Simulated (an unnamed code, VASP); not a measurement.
# NiTe2 in two plane-wave programs, part 2 of 2

One calculation is typed for both programs; each brings its own data sets. How far apart do they land? The cell is taken from a series of runs on this material, whose earlier steps may have relaxed, scaled, displaced or heated it; both programs get it as it stands.

VASP 6.6.1 and the unnamed code.

So far: The starting structure; the unnamed code: zone-centre phonons, PBEsol.

## 3. VASP: zone-centre phonons, PBEsol

Level of this step: PBEsol, no spin polarisation; plane waves and PAW (Ni, Te) (VASP).

The same cell, functional, mesh and smearing now go to VASP, with its own data sets.

Lines of VASP's logs that name or quote its potential files are left out.

Contents of INCAR:

```
SYSTEM = NiTe2
PREC = Accurate
ENCUT = 600
EDIFF = 1E-08
NELM = 120
ISMEAR = 1
SIGMA = 0.2
LREAL = .FALSE.
ALGO = Normal
GGA = PS
NBANDS = 17
LASPH = .TRUE.
LORBIT = 11
LWAVE = .FALSE.
LCHARG = .FALSE.
ISIF = 2
LDIPOL = .TRUE.
IDIPOL = 3
DIPOL = 0.5 0.5 0.329
LVHAR = .TRUE.
IBRION = 8
GGA_COMPAT = .FALSE.
NELMDL = -8
KPAR = 2
```

Contents of POSCAR:

```
NiTe2
1.0
    3.7012049514      0.0000000000      0.0000000000
   -1.8506024757      3.2053375125      0.0000000000
    0.0000000000      0.0000000000     30.4240000000
Ni Te
1 2
Direct
    0.0000000000      0.0000000000      0.3286878780
    0.3333333333      0.6666666667      0.3735279717
    0.6666666667      0.3333333333      0.2838477843
```

Contents of KPOINTS:

```
Automatic mesh
0
Gamma
18 18 1
0 0 0
```

Potentials, in the order of the species: Ni and Te (PBE family, release 64).

The run is started by

```sh
$ mpirun -np 2 vasp_std
```

Numbers of over 12 decimals in the logs are rounded to 6 here.

Log:

```text
[banner, memory and clock lines left out]
running    2 mpi-ranks, on    1 nodes
 distrk:  each k-point on    1 cores,    2 groups
 distr:  one band on    1 cores,    1 groups

 POSCAR found type information on POSCAR NiTe
 POSCAR found :  2 types and       3 ions
|                                                                             |
|               ----> ADVICE to this user running VASP <----                  |
|                                                                             |
|     You enforced a specific xc type in the INCAR file but a different       |
|     [... a line on the potential file left out ...]
|     I HOPE YOU KNOW WHAT YOU ARE DOING!                                     |
|                                                                             |

 LDA part: xc-table for (Slater+PW92), standard interpolation
 POSCAR, INCAR and KPOINTS ok, starting setup
 FFT: planning ... GRIDC
 FFT: planning ... GRID_SOFT
 FFT: planning ... GRID
 WAVECAR not read
 entering main loop
       N       E                     dE             d eps       ncg     rms          rms(c)
DAV:   1     0.143703906414E+03    0.14370E+03   -0.73122E+03  1258   0.101E+03
DAV:   2    -0.912281654699E+00   -0.14462E+03   -0.13891E+03  1644   0.208E+02
DAV:   3    -0.145688537096E+02   -0.13657E+02   -0.13518E+02  1644   0.694E+01
DAV:   4    -0.150211970941E+02   -0.45234E+00   -0.44154E+00  1931   0.132E+01
DAV:   5    -0.150284554958E+02   -0.72584E-02   -0.72525E-02  1994   0.147E+00
DAV:   6    -0.150286374066E+02   -0.18191E-03   -0.18191E-03  1952   0.158E-01
DAV:   7    -0.150286435526E+02   -0.61460E-05   -0.61459E-05  2012   0.270E-02
DAV:   8    -0.150286437827E+02   -0.23013E-06   -0.22972E-06  2010   0.389E-03    0.153E+01
DAV:   9    -0.204224787758E+02   -0.53938E+01   -0.54468E+01  1317   0.140E+02    0.253E+01
DAV:  10    -0.144489875368E+02    0.59735E+01   -0.90283E+00  1582   0.661E+01    0.887E+00
DAV:  11    -0.140078059114E+02    0.44118E+00   -0.82041E+00  1739   0.601E+01    0.777E+00
DAV:  12    -0.135967202288E+02    0.41109E+00   -0.19645E+00  1522   0.239E+01    0.201E+00
DAV:  13    -0.136012642137E+02   -0.45440E-02   -0.16690E-01  1792   0.527E+00    0.191E+00
DAV:  14    -0.135924416261E+02    0.88226E-02   -0.23534E-02  1606   0.267E+00    0.880E-01
[...]
DAV:  28    -0.135908345277E+02   -0.47319E-06   -0.28614E-09  1296   0.675E-04    0.463E-04
DAV:  29    -0.135908350135E+02   -0.48572E-06   -0.59209E-09  1212   0.812E-04    0.498E-04
DAV:  30    -0.135908352659E+02   -0.25244E-06   -0.31472E-10  1220   0.362E-04    0.456E-04
DAV:  31    -0.135908353592E+02   -0.93325E-07    0.13293E-09  1246   0.210E-04    0.141E-04
DAV:  32    -0.135908354222E+02   -0.63004E-07    0.18367E-09  1133   0.880E-05    0.639E-05
DAV:  33    -0.135908354498E+02   -0.27520E-07    0.21840E-09  1133   0.876E-05    0.421E-05
DAV:  34    -0.135908354659E+02   -0.16127E-07    0.22458E-09  1115   0.831E-05    0.924E-06
DAV:  35    -0.135908354712E+02   -0.52869E-08    0.23005E-09  1132   0.250E-05
   1 F= -.13590835E+02 E0= -.13590538E+02  d E =-.891895E-03
 Linear response reoptimize wavefunctions to high precision
DAV:   1    -0.135908354727E+02   -0.15548E-08    0.23175E-09  1151   0.131E-05
DAV:   2    -0.135908354728E+02   -0.31832E-10    0.23247E-09  1157   0.473E-06
DAV:   3    -0.135908354727E+02    0.12733E-10    0.23196E-09  1055   0.286E-06
 Linear response DOF=           4
 Linear response progress:
  Degree of freedom:   1/  4
       N       E                     dE             d eps       ncg     rms          rms(c)
RMM:   1    -0.191035707261E+00   -0.19104E+00   -0.11466E-01  5219   0.252E+00
RMM:   2    -0.185574761633E+00    0.54609E-02   -0.39803E-03  4411   0.693E-01    0.218E-01
RMM:   3    -0.185645190045E+00   -0.70428E-04   -0.42303E-04  4664   0.148E-01    0.129E-01
RMM:   4    -0.186140943069E+00   -0.49575E-03   -0.20029E-04  4910   0.106E-01    0.106E-02
RMM:   5    -0.186161422728E+00   -0.20480E-04   -0.62339E-06  5029   0.246E-02    0.113E-02
RMM:   6    -0.186158339530E+00    0.30832E-05   -0.32607E-06  4237   0.213E-02    0.712E-03
RMM:   7    -0.186144946008E+00    0.13394E-04   -0.61595E-07  4266   0.817E-03    0.157E-03
RMM:   8    -0.186146029921E+00   -0.10839E-05   -0.84595E-08  4867   0.334E-03    0.693E-04
RMM:   9    -0.186142341430E+00    0.36885E-05   -0.20843E-08  5310   0.975E-04    0.515E-04
RMM:  10    -0.186143145050E+00   -0.80362E-06    0.34781E-09  4493   0.865E-04    0.200E-04
RMM:  11    -0.186142952464E+00    0.19259E-06    0.21925E-09  5374   0.239E-04    0.423E-05
RMM:  12    -0.186142864687E+00    0.87777E-07    0.22170E-09  5628   0.834E-05    0.173E-05
RMM:  13    -0.186142929734E+00   -0.65047E-07    0.18144E-09  5574   0.267E-05    0.565E-06
RMM:  14    -0.186142902139E+00    0.27595E-07   -0.24872E-09  5672   0.101E-05    0.194E-06
RMM:  15    -0.186142900447E+00    0.16919E-08   -0.19310E-09  5228   0.533E-06    0.802E-07
 first order change of Fermi-energy   0.97164E-03
 force on displaced ion       1 direction 1 :  -9.778   0.000   0.000
 Linear response progress:
  Degree of freedom:   2/  4
       N       E                     dE             d eps       ncg     rms          rms(c)
RMM:   1    -0.230038061925E+00   -0.23004E+00   -0.90129E-02  3023   0.291E+00
RMM:   2    -0.206586563850E+00    0.23451E-01   -0.25912E-02  2058   0.114E+00    0.434E-01
RMM:   3    -0.197945809338E+00    0.86408E-02   -0.31829E-02  2237   0.738E-01    0.319E-01
[... 12 lines left out ...]
RMM:  16    -0.192148185672E+00    0.99503E-06   -0.24197E-08  2313   0.393E-04    0.693E-05
RMM:  17    -0.192148025724E+00    0.15995E-06   -0.29444E-08  2226   0.181E-04    0.456E-05
RMM:  18    -0.192147942380E+00    0.83343E-07    0.16538E-07  2117   0.115E-04    0.372E-05
RMM:  19    -0.192147717784E+00    0.22460E-06    0.46331E-08  2179   0.732E-05    0.934E-06
RMM:  20    -0.192147669299E+00    0.48485E-07   -0.20765E-08  2304   0.308E-05    0.698E-06
RMM:  21    -0.192147639222E+00    0.30077E-07   -0.52515E-09  2296   0.132E-05    0.684E-06
RMM:  22    -0.192147648693E+00   -0.94702E-08   -0.44221E-09  2146   0.703E-06    0.196E-06
 first order change of Fermi-energy   0.89433E-01
 force on displaced ion       1 direction 3 :   0.000  -0.000   0.453
 Linear response progress:
  Degree of freedom:   3/  4
       N       E                     dE             d eps       ncg     rms          rms(c)
RMM:   1    -0.399973927495E-01   -0.39997E-01    0.44110E-02 13535   0.120E+00
RMM:   2    -0.391829576011E-01    0.81444E-03   -0.30148E-03  8216   0.522E-01    0.661E-02
RMM:   3    -0.392962789967E-01   -0.11332E-03   -0.38266E-04  8728   0.124E-01    0.416E-02
RMM:   4    -0.392799854301E-01    0.16294E-04   -0.21080E-05  9206   0.333E-02    0.320E-02
RMM:   5    -0.392671508646E-01    0.12835E-04   -0.64905E-06  9601   0.192E-02    0.296E-03
RMM:   6    -0.392623928589E-01    0.47580E-05   -0.57171E-07  9900   0.455E-03    0.117E-03
RMM:   7    -0.392599760049E-01    0.24169E-05   -0.11330E-07  8310   0.329E-03    0.149E-03
RMM:   8    -0.392561405156E-01    0.38355E-05   -0.12533E-07  7989   0.237E-03    0.229E-04
RMM:   9    -0.392553508754E-01    0.78964E-06   -0.54317E-08  9896   0.629E-04    0.244E-04
RMM:  10    -0.392554933828E-01   -0.14251E-06    0.17779E-08 10109   0.181E-04    0.176E-04
RMM:  11    -0.392555597339E-01   -0.66351E-07    0.21233E-08  9756   0.108E-04    0.228E-05
RMM:  12    -0.392554267157E-01    0.13302E-06    0.87411E-09 10085   0.445E-05    0.100E-05
RMM:  13    -0.392554262047E-01    0.51096E-09   -0.24731E-09 10231   0.187E-05    0.306E-06
 first order change of Fermi-energy   0.12398E-03
 force on displaced ion       2 direction 1 :  -5.169   0.001  -0.000
 Linear response progress:
  Degree of freedom:   4/  4
       N       E                     dE             d eps       ncg     rms          rms(c)
RMM:   1    -0.846501994207E-01   -0.84650E-01    0.85656E-02  3406   0.149E+00
RMM:   2    -0.789070646559E-01    0.57431E-02   -0.43870E-03  2164   0.619E-01    0.242E-01
RMM:   3    -0.765952624333E-01    0.23118E-02   -0.15043E-02  2297   0.532E-01    0.237E-01
RMM:   4    -0.735690916456E-01    0.30262E-02   -0.19269E-03  1821   0.339E-01    0.114E-01
RMM:   5    -0.734254675054E-01    0.14362E-03   -0.57504E-04  1739   0.274E-01    0.930E-02
RMM:   6    -0.734405351358E-01   -0.15068E-04   -0.22989E-04  1844   0.145E-01    0.310E-02
RMM:   7    -0.735693076870E-01   -0.12877E-03   -0.57347E-05  2248   0.349E-02    0.233E-02
RMM:   8    -0.736838166636E-01   -0.11451E-03   -0.71384E-06  2268   0.128E-02    0.123E-02
RMM:   9    -0.736930884630E-01   -0.92718E-05   -0.60273E-06  2265   0.104E-02    0.277E-03
RMM:  10    -0.736938642864E-01   -0.77582E-06   -0.32864E-07  2249   0.311E-03    0.405E-03
RMM:  11    -0.737599604714E-01   -0.66096E-04   -0.21541E-06  2085   0.451E-03    0.220E-03
RMM:  12    -0.737664889169E-01   -0.65284E-05   -0.10150E-07  2155   0.126E-03    0.226E-03
RMM:  13    -0.737791367082E-01   -0.12648E-04   -0.45800E-07  2084   0.162E-03    0.513E-04
RMM:  14    -0.737832352116E-01   -0.40985E-05   -0.22832E-07  2357   0.967E-04    0.809E-04
RMM:  15    -0.737835833901E-01   -0.34818E-06   -0.18656E-07  2150   0.844E-04    0.196E-04
RMM:  16    -0.737838624157E-01   -0.27903E-06    0.22401E-07  2337   0.288E-04    0.134E-04
RMM:  17    -0.737828709561E-01    0.99146E-06    0.74926E-08  2168   0.294E-04    0.703E-05
RMM:  18    -0.737821573944E-01    0.71356E-06    0.85345E-08  2230   0.160E-04    0.903E-05
RMM:  19    -0.737812820060E-01    0.87539E-06   -0.36962E-08  2363   0.950E-05    0.134E-05
RMM:  20    -0.737810865775E-01    0.19543E-06    0.25088E-08  2349   0.347E-05    0.135E-05
RMM:  21    -0.737808597168E-01    0.22686E-06    0.10097E-08  2350   0.275E-05    0.611E-06
RMM:  22    -0.737808636084E-01   -0.38915E-08    0.55122E-09  2142   0.108E-05    0.375E-06
 first order change of Fermi-energy  -0.52327E+00
 force on displaced ion       2 direction 3 :  -0.000  -0.000 -10.334
 Linear response finished
```

OUTCAR, selected parts (step 3):

```text
ion  position               nearest neighbor table
   1  0.000  0.000  0.329-   3 2.54   2 2.54   3 2.54   2 2.54   3 2.54   2 2.54
   2  0.333  0.667  0.374-   1 2.54   1 2.54   1 2.54   3 3.47   3 3.47   3 3.47
   3  0.667  0.333  0.284-   1 2.54   1 2.54   1 2.54   2 3.47   2 3.47   2 3.47

  LATTYP: Found a hexagonal cell.
 ALAT       =     3.7012049514
 C/A-ratio  =     8.2200257482

 Subroutine GETGRP returns: Found 12 space group operations
 (whereof  6 operations were pure point group operations)

The static configuration has the point symmetry C_3v.
 The point group associated with its full space group is D_3d.

 Found     37 irreducible k-points:

   k-points           NKPTS =     37   k-points in BZ     NKDIM =     37   number of bands    NBANDS=     17

   dimension x,y,z NGX =    30 NGY =   30 NGZ =  250
   dimension x,y,z NGXF=    60 NGYF=   60 NGZF=  500

   ENCUT  =  600.0 eV  44.10 Ry    6.64 a.u.   7.39  7.39 60.76*2*pi/ulx,y,z

   NELECT =      22.0000    total number of electrons

 k-points in reciprocal lattice and weights: Automatic mesh
   0.00000000  0.00000000  0.00000000       0.003
   0.05555556  0.00000000  0.00000000       0.019
   0.11111111  0.00000000  0.00000000       0.019
   0.16666667  0.00000000  0.00000000       0.019
   0.22222222  0.00000000  0.00000000       0.019
   0.27777778  0.00000000  0.00000000       0.019
   0.33333333  0.00000000  0.00000000       0.019
   0.38888889  0.00000000  0.00000000       0.019
   0.44444444  0.00000000  0.00000000       0.019
[...]
0.33333333  0.27777778  0.00000000       0.037
   0.33333333  0.33333333  0.00000000       0.006

 dipolmoment           0.000000      0.000000      0.000000 electrons x Angstroem

 average (electrostatic) potential at core
       1 -93.8908       2 -96.7712       3 -96.7712

  Total       -0.0018781     -0.0018781      0.0310999     -0.0000000      0.0000000      0.0000000
  in kB       -0.0083366     -0.0083366      0.1380499     -0.0000000      0.0000000      0.0000000
  external PRESSURE =       0.0404589 kB  Pullay stress =       0.0000000 kB

  energy-cutoff  :      600.00
  volume of cell :      360.94
      direct lattice vectors                 reciprocal lattice vectors
     3.701204951  0.000000000  0.000000000     0.270182282  0.155989813  0.000000000
    -1.850602476  3.205337512  0.000000000     0.000000000  0.311979627  0.000000000
     0.000000000  0.000000000 30.424000000     0.000000000  0.000000000  0.032868788

 POSITION                                       TOTAL-FORCE (eV/Angst)
 -----------------------------------------------------------------------------------
      0.00000      0.00000     10.00000        -0.000000      0.000000     -0.000000
     -0.00000      2.13689     11.36422         0.000000     -0.000000      0.015141
      1.85060      1.06845      8.63578        -0.000000      0.000000     -0.015141
 -----------------------------------------------------------------------------------
    total drift:                                0.000000      0.000000      0.000066

 Eigenvectors and eigenvalues of the dynamical matrix
 ----------------------------------------------------

   1 f  =    7.075129 THz    44.454345 2PiTHz  236.000891 cm-1    29.260368 meV
             X         Y         Z           dx          dy          dz
      0.000000  0.000000 10.000000     0.901909    0.000013    0.000000
     -0.000000  2.136892 11.364215    -0.305419   -0.000004    0.000000
      1.850602  1.068446  8.635785    -0.305419   -0.000004    0.000000

   2 f  =    7.075129 THz    44.454345 2PiTHz  236.000891 cm-1    29.260368 meV
             X         Y         Z           dx          dy          dz
      0.000000  0.000000 10.000000    -0.000013    0.901909   -0.000000
     -0.000000  2.136892 11.364215     0.000004   -0.305419    0.000000
      1.850602  1.068446  8.635785     0.000004   -0.305419    0.000000

   3 f  =    6.029968 THz    37.887408 2PiTHz  201.138092 cm-1    24.937934 meV
             X         Y         Z           dx          dy          dz
      0.000000  0.000000 10.000000     0.000000    0.000000   -0.515605
     -0.000000  2.136892 11.364215     0.000000    0.000000    0.605868
      1.850602  1.068446  8.635785     0.000000   -0.000000    0.605868

   4 f  =    4.132210 THz    25.963443 2PiTHz  137.835699 cm-1    17.089441 meV
             X         Y         Z           dx          dy          dz
      0.000000  0.000000 10.000000     0.000000    0.000000   -0.000000
     -0.000000  2.136892 11.364215     0.000000   -0.000000   -0.707107
      1.850602  1.068446  8.635785     0.000000    0.000000    0.707107

   5 f  =    3.234624 THz    20.323741 2PiTHz  107.895438 cm-1    13.377323 meV
             X         Y         Z           dx          dy          dz
      0.000000  0.000000 10.000000    -0.000000   -0.000000   -0.000000
     -0.000000  2.136892 11.364215     0.707107    0.000009    0.000000
      1.850602  1.068446  8.635785    -0.707107   -0.000009    0.000000

   6 f  =    3.234624 THz    20.323741 2PiTHz  107.895438 cm-1    13.377323 meV
             X         Y         Z           dx          dy          dz
      0.000000  0.000000 10.000000     0.000000   -0.000000    0.000000
     -0.000000  2.136892 11.364215     0.000009   -0.707107    0.000000
      1.850602  1.068446  8.635785    -0.000009    0.707107    0.000000

   7 f/i=    0.003770 THz     0.023687 2PiTHz    0.125749 cm-1     0.015591 meV
             X         Y         Z           dx          dy          dz
      0.000000  0.000000 10.000000    -0.033164   -0.430652   -0.000000
     -0.000000  2.136892 11.364215    -0.048967   -0.635863    0.000000
      1.850602  1.068446  8.635785    -0.048967   -0.635863    0.000000

   8 f/i=    0.003770 THz     0.023687 2PiTHz    0.125749 cm-1     0.015591 meV
             X         Y         Z           dx          dy          dz
      0.000000  0.000000 10.000000    -0.430652    0.033164    0.000000
     -0.000000  2.136892 11.364215    -0.635863    0.048967    0.000000
      1.850602  1.068446  8.635785    -0.635863    0.048967    0.000000

   9 f/i=    3.967225 THz    24.926808 2PiTHz  132.332369 cm-1    16.407115 meV
             X         Y         Z           dx          dy          dz
      0.000000  0.000000 10.000000     0.000000    0.000000   -0.856826
     -0.000000  2.136892 11.364215     0.000000    0.000000   -0.364588
      1.850602  1.068446  8.635785     0.000000    0.000000   -0.364588

 ELASTIC MODULI CONTR FROM IONIC RELAXATION (kBar)
 Direction    XX          YY          ZZ          XY          YZ          ZX
 --------------------------------------------------------------------------------
 XX        -146.9035    -79.7659   -135.4800     -0.0000     52.3705      0.0000
 YY         -79.7659   -146.9035   -135.4800      0.0000    -52.3705     -0.0000
 ZZ        -135.4800   -135.4800   -161.9525      0.0000     -0.0000     -0.0000
 XY          -0.0000      0.0000      0.0000    -33.5688      0.0000     51.6130
 YZ          52.3705    -52.3705     -0.0000      0.0000    -81.7029     -0.0000
 ZX           0.0000     -0.0000     -0.0000     51.6130     -0.0000    -79.3564
 --------------------------------------------------------------------------------

 vacuum level on the upper side and lower side of the slab         2.380         2.380
```

This run has no spin polarisation, so a moment on Ni, if there is one, isn't seen. Energies printed during the response cycles are not total energies of the cell. The PAW data sets were made with PBE, which is usual practice but a small mismatch for other functionals.

## 4. Side by side

Known differences besides the potentials themselves: the unnamed code cuts the interaction across the vacuum, VASP repeats the sheet with a dipole correction (LDIPOL); the data sets hold 50 valence electrons in the unnamed code (on its PAW soft_1 files) and 22 in VASP; the cutoff is 420 eV in the unnamed code and 600 eV in VASP; the unnamed code makes its cores anew for this functional, VASP keeps those of its PBE data sets. Total energies have different zeros and are not compared.

Compared:

| quantity | unnamed code | VASP | difference |
| --- | --- | --- | --- |
| frequency 1 of the sorted lists (cm⁻¹) | 0.0 | -132.3 | +132.3 |

That frequency is where the two lists differ most. Here are all the zone-centre modes by rising frequency (cm⁻¹; imaginary ones negative). Three are rigid translations and should lie at zero:

```
program                                                         modes
 unnamed      0.0, 0.0, 0.0, 108.4, 108.4, 138.8, 236.6, 236.6, 244.7
   VASP  -132.3, -0.1, -0.1, 107.9, 107.9, 137.8, 201.1, 236.0, 236.0
```

Not compared: the zone-centre modes one by one (VASP has an acoustic mode far from zero). Where the cell holds vacuum, a pressure given here is an average over it and none of the material.

## 5. Summary of results

```
difference in frequency 1 of the sorted lists (zone-centre phonons, PBEsol) : 132 cm⁻¹
```

The difference in frequency 1 of the sorted lists is 132 cm⁻¹ (zone-centre phonons, PBEsol). The data sets hold unlike numbers of valence electrons (50 in the unnamed code and 22 in VASP), so part of the differences may come from the potentials. What causes the difference of the zone-centre phonons, PBEsol pair stays open here. How closely two codes agree says nothing of how well the functional describes the real material.

## Rerun: the dipole correction in a response run

The input of VASP's phonon run in step 3 combines linear response (IBRION = 8) with the dipole correction (LDIPOL). VASP doesn't warn of that, but in this version the combination can spoil the modes that move atoms along the normal. The modes show it: a free slab can be moved in any direction at no cost, so three of them must be zero, yet only two lie within 10 cm⁻¹ of zero.

The rerun leaves the dipole correction out. Changes to INCAR:

```diff
-LDIPOL = .TRUE.
-IDIPOL = 3
-DIPOL = 0.5 0.5 0.329
-LVHAR = .TRUE.
-KPAR = 2
+KPAR = 8
```

KPAR shares the k points among the ranks. Before and after:

| run | LDIPOL |
| --- | --- |
| first run | on |
| rerun | off |
| finite displacements | on |

The modes in cm⁻¹, with imaginary ones negative and each column sorted, so that a row need not be the same vibration throughout:

| no. | first run | rerun | finite displacements | unnamed code, unchanged |
| --- | --- | --- | --- | --- |
| 1 | -132.3 | -0.2 | -0.2 | 0.0 |
| 2 | -0.1 | -0.1 | -0.2 | 0.0 |
| 3 | -0.1 | -0.1 | -0.1 | 0.0 |
| 4 | 107.9 | 107.9 | 107.9 | 108.4 |
| 5 | 107.9 | 107.9 | 107.9 | 108.4 |
| 6 | 137.8 | 137.8 | 137.7 | 138.8 |
| 7 | 201.1 | 236.0 | 236.1 | 236.6 |
| 8 | 236.0 | 236.0 | 236.1 | 236.6 |
| 9 | 236.0 | 243.7 | 243.9 | 244.7 |

Finite displacements (IBRION = 6) are an independent check, and do work with the dipole correction. Row by row, the rerun and that check differ by at most 0.2 cm⁻¹. The first run was on 2 MPI ranks of Intel Xeon 6975P-C (Granite Rapids), shared host. The new runs used another build of VASP 6.6.1, on 8 MPI ranks of AMD EPYC (Zen 3) in a virtual machine, shared host.

Row by row, the first run and the rerun differ most at no. 1 (-132.3 against -0.2 cm⁻¹), no. 7 (201.1 against 236.0 cm⁻¹) and no. 9 (236.0 against 243.7 cm⁻¹). Row by row, the rerun and the unnamed code differ by at most 1.1 cm⁻¹. These values supersede the first ones. Other numbers and conclusions above still rest on the first settings, and may be off too.

[Lines on the potential files, build, host, timing and source positions are cut from VASP's logs without a mark.]

[Logs are printed without paths, hosts, clocks, repeated set-up lines and the standing remarks that a program may print on its own settings, such as how far it seeks lower states.]

[Hosts, paths, dates, database ids (printed as entryN), source tags and the programs' standing remarks are cut or masked in the printed files.]

[VASP runs that did not converge can be left out without a line of their own.]
